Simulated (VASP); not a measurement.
# HoBi2IO4: a series over U, part 2 of 3

What does DFT+U do to HoBi2IO4? The start is a cell from a database of measured crystal structures.

VASP 6.6.1, plane waves and PAW; the level of theory is named at each step.

Still holding for the runs below: The cell holds one magnetic atom, so no antiferromagnetic order fits into it.

So far. Step 2 (Series over U, U 0, J 0): Energy at zero smearing: -53.18238 eV.

### Step 3. Series over U, U 2, J 0

This step: PBEsol, DFT+U (Ho f 2 eV), spin-polarised from a ferromagnetic start (one magnetic atom a cell); plane waves and PAW (Bi_d, Ho, I, O) (VASP 6.6.1).

INCAR

```
SYSTEM = HoBi2IO4
PREC = Normal
ENCUT = 480
EDIFF = 1E-06
NELM = 150
ISMEAR = 0
SIGMA = 0.05
LREAL = .FALSE.
ALGO = Normal
GGA = PS
NBANDS = 48
ISPIN = 2
MAGMOM = 0 0 4 0 0 0 0 0
LDAU = .TRUE.
LDAUTYPE = 2
LDAUL = -1 3 -1 -1
LDAUU = 0 2 0 0
LDAUJ = 0 0 0 0
LDAUPRINT = 1
LASPH = .TRUE.
LMAXMIX = 6
AMIX = 0.2
BMIX = 1E-04
AMIX_MAG = 0.8
BMIX_MAG = 1E-04
LORBIT = 11
LWAVE = .FALSE.
LCHARG = .FALSE.
KPAR = 2
NEDOS = 1200
```

POSCAR

```
HoBi2IO4
1.0
    3.8975000000      0.0000000000      0.0000000000
    0.0000000000      3.8975000000      0.0000000000
    0.0000000000      0.0000000000      9.5590000000
Bi Ho I O
2 1 1 4
Direct
    0.5000000000      0.5000000000      0.2584000000
    0.5000000000      0.5000000000      0.7416000000
    0.0000000000      0.0000000000      0.0000000000
    0.0000000000      0.0000000000      0.5000000000
    0.0000000000      0.5000000000      0.1420000000
    0.5000000000      0.0000000000      0.1420000000
    0.0000000000      0.5000000000      0.8580000000
    0.5000000000      0.0000000000      0.8580000000
```

KPOINTS

```
Automatic mesh
0
Gamma
5 5 2
0 0 0
```

Potentials, in the order of the species: Bi_d, Ho, I and O (PBE family, release 64).

The run is started by

```bash
mpirun -np 2 vasp_std
```

Output:

```text
[banner, memory and clock lines left out]
running    2 mpi-ranks, on    1 nodes
 distrk:  each k-point on    1 cores,    2 groups
 distr:  one band on    1 cores,    1 groups

 POSCAR found type information on POSCAR BiHoI O
 POSCAR found :  4 types and       8 ions
 [... a notice as in an earlier step ...]

 LDA part: xc-table for (Slater+PW92), standard interpolation
 POSCAR, INCAR and KPOINTS ok, starting setup
 FFT: planning ... GRIDC
 FFT: planning ... GRID_SOFT
 FFT: planning ... GRID
 WAVECAR not read
 entering main loop
       N       E                     dE             d eps       ncg     rms          rms(c)
DAV:   1     0.919042850384E+03    0.91904E+03   -0.36049E+04  3512   0.655E+03
DAV:   2     0.120556078281E+03   -0.79849E+03   -0.76029E+03  3400   0.112E+03
DAV:   3    -0.434334749804E+02   -0.16399E+03   -0.15448E+03  3472   0.276E+02
DAV:   4    -0.567617075560E+02   -0.13328E+02   -0.13189E+02  3352   0.768E+01
DAV:   5    -0.592604102694E+02   -0.24987E+01   -0.24723E+01  4544   0.239E+01    0.491E+01
DAV:   6    -0.514500601880E+02    0.78104E+01   -0.23098E+01  4312   0.746E+01    0.708E+01
DAV:   7    -0.520564533549E+02   -0.60639E+00   -0.71228E+00  3320   0.201E+01    0.422E+01
DAV:   8    -0.518069052406E+02    0.24955E+00   -0.26032E+00  4344   0.559E+01    0.430E+01
DAV:   9    -0.509463853203E+02    0.86052E+00   -0.16048E+00  3832   0.471E+01    0.429E+01
DAV:  10    -0.484257295847E+02    0.25207E+01   -0.25280E+00  3880   0.640E+01    0.446E+01
DAV:  11    -0.488514742388E+02   -0.42574E+00   -0.17528E+01  3488   0.151E+02    0.318E+01
DAV:  12    -0.495412745512E+02   -0.68980E+00   -0.97221E-01  3640   0.560E+01    0.342E+01
DAV:  13    -0.508135043727E+02   -0.12722E+01   -0.35616E-01  4160   0.326E+01    0.423E+01
DAV:  14    -0.505589448672E+02    0.25456E+00   -0.17080E-01  3984   0.450E+00    0.426E+01
DAV:  15    -0.504336740752E+02    0.12527E+00   -0.23757E-02  4408   0.725E+00    0.453E+01
DAV:  16    -0.501973620354E+02    0.23631E+00   -0.10822E-02  4368   0.295E+00    0.476E+01
DAV:  17    -0.495395064272E+02    0.65786E+00   -0.12628E-02  3688   0.763E+00    0.527E+01
DAV:  18    -0.488609295521E+02    0.67858E+00   -0.19482E-02  3992   0.809E+00    0.584E+01
DAV:  19    -0.498052221133E+02   -0.94429E+00   -0.22178E-02  3760   0.909E+00    0.528E+01
DAV:  20    -0.508948410764E+02   -0.10896E+01   -0.60082E-02  3712   0.107E+01    0.451E+01
DAV:  21    -0.506748166746E+02    0.22002E+00   -0.15868E-02  4128   0.266E+00    0.467E+01
DAV:  22    -0.512672329972E+02   -0.59242E+00   -0.45606E-02  3552   0.198E+01    0.385E+01
DAV:  23    -0.512697768821E+02   -0.25439E-02   -0.14345E-02  3568   0.723E-01    0.382E+01
DAV:  24    -0.507798177615E+02    0.48996E+00   -0.26391E-02  3640   0.726E+00    0.431E+01
DAV:  25    -0.507154848546E+02    0.64333E-01   -0.87264E-03  3896   0.207E+00    0.440E+01
DAV:  26    -0.510525281930E+02   -0.33704E+00   -0.46526E-03  3648   0.367E+00    0.410E+01
DAV:  27    -0.517969430342E+02   -0.74441E+00   -0.38960E-02  3744   0.143E+01    0.347E+01
DAV:  28    -0.520415080280E+02   -0.24456E+00   -0.65472E-02  4096   0.147E+01    0.331E+01
DAV:  29    -0.520385528655E+02    0.29552E-02   -0.36575E-02  3624   0.136E+00    0.331E+01
DAV:  30    -0.522848455917E+02   -0.24629E+00   -0.38446E-02  3760   0.143E+01    0.285E+01
[...]
DAV:  73    -0.527779322006E+02    0.21630E-04   -0.11139E-04  4368   0.119E-01    0.127E+00
DAV:  74    -0.527779287057E+02    0.34950E-05   -0.10170E-05  3256   0.237E-02    0.129E+00
DAV:  75    -0.527778432880E+02    0.85418E-04   -0.14699E-05  3160   0.176E-01    0.105E+00
DAV:  76    -0.527777689691E+02    0.74319E-04   -0.14415E-04  3952   0.779E-01    0.116E+00
DAV:  77    -0.527777974069E+02   -0.28438E-04   -0.96147E-05  3568   0.493E-02    0.118E+00
DAV:  78    -0.527778100464E+02   -0.12640E-04   -0.89803E-06  2832   0.128E-01    0.125E+00
DAV:  79    -0.527778995282E+02   -0.89482E-04   -0.52862E-04  3520   0.812E-01    0.149E+00
DAV:  80    -0.527780566309E+02   -0.15710E-03   -0.29318E-04  4264   0.377E-01    0.191E+00
DAV:  81    -0.527781943847E+02   -0.13775E-03   -0.39203E-04  3696   0.230E-01    0.229E+00
DAV:  82    -0.527782328046E+02   -0.38420E-04   -0.69445E-05  4224   0.108E-01    0.232E+00
DAV:  83    -0.527782252464E+02    0.75582E-05   -0.21547E-05  3448   0.277E-02    0.238E+00
DAV:  84    -0.527782247511E+02    0.49531E-06   -0.59034E-07  1744   0.487E-03
   1 F= -.52778225E+02 E0= -.52778225E+02  d E =-.607899E-12  mag=     4.0002
```

Wall time 7.4 min (2 MPI ranks of Intel Xeon Platinum 8375C at 2.90GHz (Ice Lake), shared host); peak memory 0.59 GiB.

From OUTCAR (step 3):

```text
The static configuration has the point symmetry D_4h.

 Found     12 irreducible k-points:

   NELECT =      82.0000    total number of electrons

atom =   3  type =  2  l = 3

 onsite density matrix

spin component  1

  0.9951 -0.0000 -0.0004  0.0000 -0.0000 -0.0000 -0.0000
 -0.0000  0.9945 -0.0000 -0.0000  0.0000  0.0000 -0.0000
 -0.0004 -0.0000  0.9971 -0.0000  0.0000  0.0000  0.0000
  0.0000 -0.0000 -0.0000  0.9971 -0.0000 -0.0000  0.0000
 -0.0000  0.0000  0.0000 -0.0000  0.9971  0.0000  0.0004
 -0.0000  0.0000  0.0000 -0.0000  0.0000  1.0060 -0.0000
 -0.0000 -0.0000  0.0000  0.0000  0.0004 -0.0000  0.9951

spin component  2

  0.3858  0.0000 -0.4771  0.0000 -0.0000 -0.0000 -0.0000
  0.0000  0.0074  0.0000 -0.0000  0.0000  0.0000  0.0000
 -0.4771  0.0000  0.6186  0.0000  0.0000 -0.0000 -0.0000
  0.0000 -0.0000  0.0000  0.0247 -0.0000 -0.0000 -0.0000
 -0.0000  0.0000  0.0000 -0.0000  0.6186  0.0000  0.4771
 -0.0000  0.0000 -0.0000 -0.0000  0.0000  1.0025 -0.0000
 -0.0000  0.0000 -0.0000 -0.0000  0.4771 -0.0000  0.3858

 occupancies and eigenvectors

  o =  0.0074  v =  0.0000  0.0000  0.0000  0.0000  0.0000  0.0000  0.0000  0.0000  1.0000 -0.0000 -0.0000  0.0000  0.0000 -0.0000      0.0000  0.0000  0.0000  0.0000  0.0000  0.0000  0.0000  0.0000  0.0000  0.0000  0.0000  0.0000  0.0000  0.0000
  o =  0.0110  v =  0.0000  0.0000  0.0000  0.0000  0.0000  0.0000  0.0000  0.0000  0.0000  0.0000 -0.0000 -0.6177 -0.0000  0.7865      0.0000  0.0000  0.0000  0.0000  0.0000  0.0000  0.0000  0.0000  0.0000  0.0000  0.0000  0.0000  0.0000  0.0000
  o =  0.0110  v =  0.0000  0.0000  0.0000  0.0000  0.0000  0.0000  0.0000 -0.7865  0.0000 -0.6177  0.0000 -0.0000 -0.0000 -0.0000      0.0000  0.0000  0.0000  0.0000  0.0000  0.0000  0.0000  0.0000  0.0000  0.0000  0.0000  0.0000  0.0000  0.0000
  o =  0.0247  v =  0.0000  0.0000  0.0000  0.0000  0.0000  0.0000  0.0000  0.0000 -0.0000 -0.0000 -1.0000  0.0000 -0.0000 -0.0000      0.0000  0.0000  0.0000  0.0000  0.0000  0.0000  0.0000  0.0000  0.0000  0.0000  0.0000  0.0000  0.0000  0.0000
  o =  0.9933  v =  0.0000  0.0000  0.0000  0.0000  0.0000  0.0000  0.0000  0.0000  0.0000  0.0000  0.0000 -0.7865  0.0000 -0.6177      0.0000  0.0000  0.0000  0.0000  0.0000  0.0000  0.0000  0.0000  0.0000  0.0000  0.0000  0.0000  0.0000  0.0000
  o =  0.9933  v =  0.0000  0.0000  0.0000  0.0000  0.0000  0.0000  0.0000 -0.6177  0.0000  0.7865 -0.0000  0.0000  0.0000  0.0000      0.0000  0.0000  0.0000  0.0000  0.0000  0.0000  0.0000  0.0000  0.0000  0.0000  0.0000  0.0000  0.0000  0.0000
  o =  0.9945  v =  0.0000 -1.0000  0.0000  0.0000 -0.0000 -0.0000  0.0000  0.0000  0.0000  0.0000  0.0000  0.0000  0.0000  0.0000      0.0000  0.0000  0.0000  0.0000  0.0000  0.0000  0.0000  0.0000  0.0000  0.0000  0.0000  0.0000  0.0000  0.0000
  o =  0.9950  v =  0.9797  0.0000  0.2006 -0.0000  0.0001  0.0000 -0.0003  0.0000  0.0000  0.0000  0.0000  0.0000  0.0000  0.0000      0.0000  0.0000  0.0000  0.0000  0.0000  0.0000  0.0000  0.0000  0.0000  0.0000  0.0000  0.0000  0.0000  0.0000
  o =  0.9950  v =  0.0003  0.0000  0.0001  0.0000 -0.2006 -0.0000  0.9797  0.0000  0.0000  0.0000  0.0000  0.0000  0.0000  0.0000      0.0000  0.0000  0.0000  0.0000  0.0000  0.0000  0.0000  0.0000  0.0000  0.0000  0.0000  0.0000  0.0000  0.0000
  o =  0.9971  v =  0.0000 -0.0000 -0.0000 -1.0000 -0.0000 -0.0000 -0.0000  0.0000  0.0000  0.0000  0.0000  0.0000  0.0000  0.0000      0.0000  0.0000  0.0000  0.0000  0.0000  0.0000  0.0000  0.0000  0.0000  0.0000  0.0000  0.0000  0.0000  0.0000
  o =  0.9972  v =  0.0001 -0.0000 -0.0007 -0.0000  0.9797 -0.0000  0.2006  0.0000  0.0000  0.0000  0.0000  0.0000  0.0000  0.0000      0.0000  0.0000  0.0000  0.0000  0.0000  0.0000  0.0000  0.0000  0.0000  0.0000  0.0000  0.0000  0.0000  0.0000
  o =  0.9972  v =  0.2006 -0.0000 -0.9797  0.0000 -0.0007  0.0000 -0.0001  0.0000  0.0000  0.0000  0.0000  0.0000  0.0000  0.0000      0.0000  0.0000  0.0000  0.0000  0.0000  0.0000  0.0000  0.0000  0.0000  0.0000  0.0000  0.0000  0.0000  0.0000
  o =  1.0025  v =  0.0000  0.0000  0.0000  0.0000  0.0000  0.0000  0.0000  0.0000 -0.0000 -0.0000 -0.0000  0.0000  1.0000  0.0000      0.0000  0.0000  0.0000  0.0000  0.0000  0.0000  0.0000  0.0000  0.0000  0.0000  0.0000  0.0000  0.0000  0.0000
  o =  1.0060  v = -0.0000 -0.0000  0.0000 -0.0000  0.0000  1.0000  0.0000  0.0000  0.0000  0.0000  0.0000  0.0000  0.0000  0.0000      0.0000  0.0000  0.0000  0.0000  0.0000  0.0000  0.0000  0.0000  0.0000  0.0000  0.0000  0.0000  0.0000  0.0000

 E-fermi :   5.1867

 spin component 1
 k-point     1 :       0.0000    0.0000    0.0000
  band No.  band energies     occupation
    ...
     39       4.0084      1.00000
     40       4.0084      1.00000
     41       4.3181      1.00000
     42       4.3181      1.00000
     43       4.3801      1.00000
     44       6.2271      0.00000
     45       8.3558      0.00000
     46       9.6934      0.00000
     47       9.6934      0.00000
     48       9.8212      0.00000

 k-point     2 :       0.2000    0.0000    0.0000
  band No.  band energies     occupation
    ...
     39       3.7350      1.00000
     40       3.7724      1.00000
     41       3.9758      1.00000
     42       4.4681      1.00000
     43       4.5008      1.00000
     44       7.6141      0.00000
     45       8.0262      0.00000
     46       9.1587      0.00000
     47       9.9642      0.00000
     48      10.2448      0.00000

 k-point     3 :       0.4000    0.0000    0.0000
  band No.  band energies     occupation
    ...
     39       3.4046      1.00000
     40       3.7255      1.00000
     41       4.2211      1.00000
     42       4.3077      1.00000
     43       4.7537      1.00000
     44       7.8519      0.00000
     45       8.9427      0.00000
     46       9.3559      0.00000
     47       9.6628      0.00000
     48      10.4778      0.00000

 k-point     4 :       0.2000    0.2000    0.0000
  band No.  band energies     occupation
    ...
     39       3.4913      1.00000
     40       3.9844      1.00000
     41       3.9923      1.00000
     42       4.2493      1.00000
     43       4.2518      1.00000
     44       7.8679      0.00000
     45       8.4839      0.00000
     46       8.9941      0.00000
     47       9.1317      0.00000
     48      10.1703      0.00000

  Total       -0.4657494     -0.4657494     -0.5747563      0.0000000      0.0000000      0.0000000
  in kB       -5.1389942     -5.1389942     -6.3417570      0.0000000      0.0000000      0.0000000
  external PRESSURE =      -5.5399152 kB  Pullay stress =       0.0000000 kB

 POSITION                                       TOTAL-FORCE (eV/Angst)
 -----------------------------------------------------------------------------------
      1.94875      1.94875      2.47005         0.000000      0.000000     -0.169071
      1.94875      1.94875      7.08895         0.000000      0.000000      0.169071
      0.00000      0.00000      0.00000         0.000000     -0.000000     -0.000000
      0.00000      0.00000      4.77950         0.000000     -0.000000     -0.000000
      0.00000      1.94875      1.35738         0.000000     -0.000000      0.169373
      1.94875      0.00000      1.35738        -0.000000     -0.000000      0.169373
      0.00000      1.94875      8.20162         0.000000     -0.000000     -0.169373
      1.94875      0.00000      8.20162         0.000000     -0.000000     -0.169373
 -----------------------------------------------------------------------------------
    total drift:                                0.000000     -0.000000      0.000000

  FREE ENERGIE OF THE ION-ELECTRON SYSTEM (eV)
  ---------------------------------------------------
  free  energy   TOTEN  =       -52.7782247511 eV

  energy  without entropy=      -52.7782247511  energy(sigma->0) =      -52.77822475

 total charge
# of ion       s       p       d       f       tot
--------------------------------------------------
    1        1.591   0.963  10.032   0.000  12.586
    2        1.591   0.963  10.032   0.000  12.586
    3        2.060   5.780   0.454  10.015  18.308
    4        1.507   2.791   0.013   0.000   4.311
    5        1.570   3.431   0.000   0.000   5.002
    6        1.570   3.431   0.000   0.000   5.002
    7        1.570   3.431   0.000   0.000   5.002
    8        1.570   3.431   0.000   0.000   5.002
--------------------------------------------------
tot         13.031  24.223  20.530  10.015  67.799

 magnetization (x)
# of ion       s       p       d       f       tot
--------------------------------------------------
    1        0.000   0.002  -0.000   0.000   0.003
    2        0.000   0.002  -0.000   0.000   0.003
    3        0.002  -0.029   0.016   3.937   3.926
    4        0.000   0.001   0.000   0.000   0.001
    5       -0.001   0.000   0.000   0.000  -0.000
    6       -0.001   0.000   0.000   0.000  -0.000
    7       -0.001   0.000   0.000   0.000  -0.000
    8       -0.001   0.000   0.000   0.000  -0.000
--------------------------------------------------
tot          0.000  -0.023   0.016   3.937   3.930

[... 8 parts as in an earlier step ...]

[... 9 further parts left out ...]
```

DFT+U on an f shell has many metastable occupations, and no search among them was made.

This step gave:

```
electronic cycles                                 : 84
free energy (TOTEN)                               : -52.7782 eV
Fermi energy                                      : 5.187 eV
moment of the cell, from the last line of the log : 4.000 μB
gap on the k-mesh                                 : 1.272 eV
least direct gap on the k-mesh                    : 1.605 eV
```

Spin moment in the PAW sphere by atom:

| atom | spin moment in the PAW sphere (μB) |
| --- | --- |
| Bi1 | 0.00 |
| Bi2 | 0.00 |
| Ho3 | 3.93 |
| I4 | 0.00 |
| O5 | 0.00 |
| O6 | 0.00 |
| O7 | 0.00 |
| O8 | 0.00 |

Force by atom:

| atom | x (eV/Å) | y (eV/Å) | z (eV/Å) | size |
| --- | --- | --- | --- | --- |
| Bi1 | 0.000 | 0.000 | -0.169 | 0.169 |
| Bi2 | 0.000 | 0.000 | 0.169 | 0.169 |
| Ho3 | 0.000 | 0.000 | 0.000 | 0.000 |
| I4 | 0.000 | 0.000 | 0.000 | 0.000 |
| O5 | 0.000 | 0.000 | 0.169 | 0.169 |
| O6 | 0.000 | 0.000 | 0.169 | 0.169 |
| O7 | 0.000 | 0.000 | -0.169 | 0.169 |
| O8 | 0.000 | 0.000 | -0.169 | 0.169 |

EDIFF was met while the residual of the charge density, rms(c), still stood at 0.2, so the density had not settled and the numbers of this run are doubtful.

Energy at zero smearing: -52.77822 eV.

### Step 4. Series over U, U 3, J 0

This step: PBEsol, DFT+U (Ho f 3 eV), spin-polarised from a ferromagnetic start (one magnetic atom a cell); plane waves and PAW (Bi_d, Ho, I, O) (VASP 6.6.1).

Changes to INCAR since step 3:

```diff
@@ -16,3 +16,3 @@
 LDAUL = -1 3 -1 -1
-LDAUU = 0 2 0 0
+LDAUU = 0 3 0 0
 LDAUJ = 0 0 0 0
```

POSCAR is that of step 3.

KPOINTS is that of step 3.

The run is started by

```bash
mpirun -np 2 vasp_std
```

Output:

```text
[... set-up lines as in an earlier step ...]
 entering main loop
       N       E                     dE             d eps       ncg     rms          rms(c)
DAV:   1     0.924361200843E+03    0.92436E+03   -0.35979E+04  3496   0.658E+03
DAV:   2     0.120727113077E+03   -0.80363E+03   -0.76951E+03  3432   0.112E+03
DAV:   3    -0.430269117951E+02   -0.16375E+03   -0.15503E+03  3544   0.277E+02
DAV:   4    -0.555276324783E+02   -0.12501E+02   -0.12336E+02  3296   0.752E+01
[...]
DAV: 101    -0.527391998278E+02    0.20919E-05   -0.30932E-05  3528   0.369E-01    0.184E-01
DAV: 102    -0.527392009783E+02   -0.11506E-05   -0.14093E-05  3216   0.171E-02    0.171E-01
DAV: 103    -0.527391999934E+02    0.98494E-06   -0.47381E-07  1528   0.686E-02
   1 F= -.52739200E+02 E0= -.52739200E+02  d E =-.217090E-14  mag=     4.0000
```

It took 7.5 min on 2 MPI ranks; peak memory 0.59 GiB; 15 min of CPU time.

From OUTCAR (step 4):

```text
  Total       -0.5333566     -0.5333566     -0.8056155      0.0000000      0.0000000      0.0000000
  in kB       -5.8849605     -5.8849605     -8.8890165      0.0000000      0.0000000      0.0000000
  external PRESSURE =      -6.8863125 kB  Pullay stress =       0.0000000 kB

 POSITION                                       TOTAL-FORCE (eV/Angst)
 -----------------------------------------------------------------------------------
      1.94875      1.94875      2.47005         0.000000     -0.000000     -0.133579
      1.94875      1.94875      7.08895        -0.000000     -0.000000      0.133579
      0.00000      0.00000      0.00000        -0.000000     -0.000000      0.000000
      0.00000      0.00000      4.77950        -0.000000     -0.000000      0.000000
      0.00000      1.94875      1.35738        -0.000000      0.000000      0.121918
      1.94875      0.00000      1.35738         0.000000      0.000000      0.121918
      0.00000      1.94875      8.20162         0.000000      0.000000     -0.121918
      1.94875      0.00000      8.20162        -0.000000     -0.000000     -0.121918
 -----------------------------------------------------------------------------------
    total drift:                                0.000000     -0.000000      0.000000

  FREE ENERGIE OF THE ION-ELECTRON SYSTEM (eV)
  ---------------------------------------------------
  free  energy   TOTEN  =       -52.7391999934 eV

  energy  without entropy=      -52.7391999934  energy(sigma->0) =      -52.73919999

 magnetization (x)
# of ion       s       p       d       f       tot
--------------------------------------------------
    1        0.000   0.002  -0.000   0.000   0.002
    2        0.000   0.002  -0.000   0.000   0.002
    3        0.002  -0.029   0.016   3.946   3.935
    4        0.000   0.000   0.000   0.000   0.000
    5       -0.001  -0.001   0.000   0.000  -0.002
    6       -0.001  -0.001   0.000   0.000  -0.002
    7       -0.001  -0.001   0.000   0.000  -0.002
    8       -0.001  -0.001   0.000   0.000  -0.002
--------------------------------------------------
tot          0.000  -0.030   0.016   3.946   3.932

[... 2 parts as in an earlier step ...]

[... 1 further part left out ...]
[key lines of the parts left out:]
E-fermi :   5.0449
```

Energy at zero smearing: -52.73920 eV.

The run ends at a pressure of -0.69 GPa, with forces up to 0.13 eV/Å.

### A fault in the set-up: the electronic cycle stopped too early

The electronic cycle of the single point in step 3 ended like this:

```text
DAV:  82    -0.527782328046E+02   -0.38420E-04   -0.69445E-05  4224   0.108E-01    0.232E+00
DAV:  83    -0.527782252464E+02    0.75582E-05   -0.21547E-05  3448   0.277E-02    0.238E+00
DAV:  84    -0.527782247511E+02    0.49531E-06   -0.59034E-07  1744   0.487E-03
```

It met EDIFF = 1e-06 eV while the density's residual, rms(c) in the last column, was still 0.24. EDIFF only tests the change in energy from one step to the next, and that can pause while the density is still moving.

The rerun has a tighter EDIFF. Changes to INCAR:

```diff
-EDIFF = 1E-06
+EDIFF = 1E-09
-NELM = 150
+NELM = 300
-KPAR = 2
+KPAR = 4
```

KPAR shares the k points among the ranks. Started by `mpirun -np 4 vasp_std`, it ends with:

```text
DAV:  96    -0.527775235800E+02    0.28851E-07   -0.29501E-08  3928   0.551E-03    0.179E-02
DAV:  97    -0.527775235608E+02    0.19243E-07   -0.14124E-08  3616   0.308E-03    0.203E-02
DAV:  98    -0.527775235613E+02   -0.50386E-09   -0.96491E-09  3136   0.109E-03
   1 F= -.52777524E+02 E0= -.52777524E+02  d E =-.191773E-11  mag=     4.0000
```

Before and after:

| run | EDIFF (eV) | last rms(c) | energy (eV) | gap (eV) | direct gap (eV) | largest force (eV/Å) | wall time |
| --- | --- | --- | --- | --- | --- | --- | --- |
| first run | 1e-06 | 2.4e-01 | -52.7782 | 1.272 | 1.605 | 0.169 | 7.4 min |
| the same again | 1e-06 | 3.3e-02 | -52.7775 | 1.296 | 1.560 | 0.144 | 3.8 min |
| test | 1e-08 | 2.1e-03 | -52.7775 | 1.297 | 1.559 | 0.144 | 4.6 min |
| rerun | 1e-09 | 2.0e-03 | -52.7775 | 1.298 | 1.559 | 0.144 | 4.5 min |

The last two rows agree within 0.001 eV and 0.001 eV/Å, so these results are converged in this setting to about that. The first run was on 2 MPI ranks of Intel Xeon Platinum 8375C at 2.90GHz (Ice Lake), shared host. The new runs used another build of VASP 6.6.1, on 4 MPI ranks of AMD EPYC (Zen 4) in a virtual machine, shared host.

The direct gap goes from 1.605 to 1.559 eV (-2.9 %) and the largest force goes from 0.169 to 0.144 eV/Å (-14.7 %). Single force components change by up to 0.039 eV/Å. These values supersede the first ones. Other numbers and conclusions above still rest on the first settings, and may be off too.

(Part 2 of 3 ends here.)

[Lines on the potential files, build, host, timing and source positions are cut from VASP's logs without a mark.]

[Logs are printed without paths, hosts, clocks, repeated set-up lines and the standing remarks that a program may print on its own settings, such as how far it seeks lower states.]

[Hosts, paths, dates, database ids (printed as entryN), source tags and the programs' standing remarks are cut or masked in the printed files.]

[In band tables of VASP the shares of atoms and orbitals are scaled to a sum of 1 inside the atoms' spheres.]

[Runs that stopped without an error message from VASP are left out.]
